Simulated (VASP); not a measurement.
Wanted: the native input for a VASP 6.6.1 run.

```yaml
Task: relaxation of cell and atoms
Functional: PBE
Potentials_or_basis: VASP PAW PBE potentials, release 64 (Hf_pv, F)
Cutoff: 600 eV
k_mesh: 8 × 8 × 8
Occupations: gaussian, width 0.1 eV
Spin: no spin polarisation
Dipole_correction: no
Further_INCAR_settings: ALGO = Normal; EDIFF = 1e-06; IBRION = 2; EDIFFG = -0.01; NSW = 100; ISIF = 3
```

The structure of Hf2F3 lies in POSCAR:

```
Hf2F3
1.0
    4.3799737959      0.0000000000      0.0000000000
    0.0000000000      4.3799737959      0.0000000000
    0.0000000000      0.0000000000      4.3799737959
Hf F
2 3
Direct
    0.5000000000      0.5000000000      0.5000000000
    0.0000000000      0.0000000000      0.0000000000
    0.0000000000      0.5000000000      0.5000000000
    0.5000000000      0.0000000000      0.5000000000
    0.5000000000      0.5000000000      0.0000000000
```

The input as run:

INCAR

```
ALGO = Normal ; EDIFF = 1E-6
EDIFFG = -0.01 ; ENCUT = 600
GGA = PE ; IBRION = 2
ISIF = 3 ; ISMEAR = 0
LASPH = T ; LCHARG = F
LREAL = F ; LWAVE = F
NELM = 100 ; NSW = 100
PREC = Accurate ; SIGMA = 0.1
```

KPOINTS

```
k-points
0
Gamma
  8 8 8
```

Potentials or basis: VASP PAW PBE potentials, release 64 (Hf_pv, F).

The run is started by

```bash
$ cat potpaw_PBE.64/Hf_pv/POTCAR potpaw_PBE.64/F/POTCAR > POTCAR
$ mpirun -np 1 vasp_std > vasp.out
```

Results of the run:

```yaml
Relaxed_volume: 16.36 Å³/atom
Relaxed_cell: a = 4.341 Å, b = 4.341 Å, c = 4.341 Å, α = 90.00°, β = 90.00°, γ = 90.00°
Space_group_after_relaxing_to_0.05_Å: Pm-3m (No. 221)
Energy_gained_by_relaxing: 3.0 meV/atom
Ionic_steps: 3
Pressure_after_relaxing: 0.0 GPa
```

Run time: 4.6 min on 1 thread of Intel Xeon 8259CL, on a shared host, peak memory 0.26 GiB.

A closer look at the VASP input:

The output of the VASP run above holds a warning:

```
Your highest band is occupied at some k-points! Unless you are
performing a calculation for an insulator or semiconductor, without
unoccupied bands, you have included TOO FEW BANDS!! Please increase
the parameter NBANDS in file INCAR to ensure that the highest band
is unoccupied at all k-points. It is always recommended to include
a few unoccupied bands to accelerate the convergence of
molecular-dynamics runs (even for insulators or semiconductors),
since the presence of unoccupied bands improves wavefunction
prediction and helps to suppress 'band-crossings'.
```

With 24 bands the highest one wasn't always empty. A run without an empty band can't tell whether further states should be occupied, and if they should, its results are off.

So the calculation was run again with this line in the INCAR, and nothing else changed:

```
NBANDS = 34
```

The warning no longer appears.

|  | first run | second run |
| --- | --- | --- |
| relaxed volume per atom (Å³) | 16.36 | 16.36 |
| relaxed length of the first cell vector (Å) | 4.341 | 4.341 |

Here the values hardly move, which could only be known by checking.

Both runs used VASP 6.6.1, the later one in a build with local bug fixes. The second took 118 s on one core of an Intel Xeon 6975P-C, on a shared host.
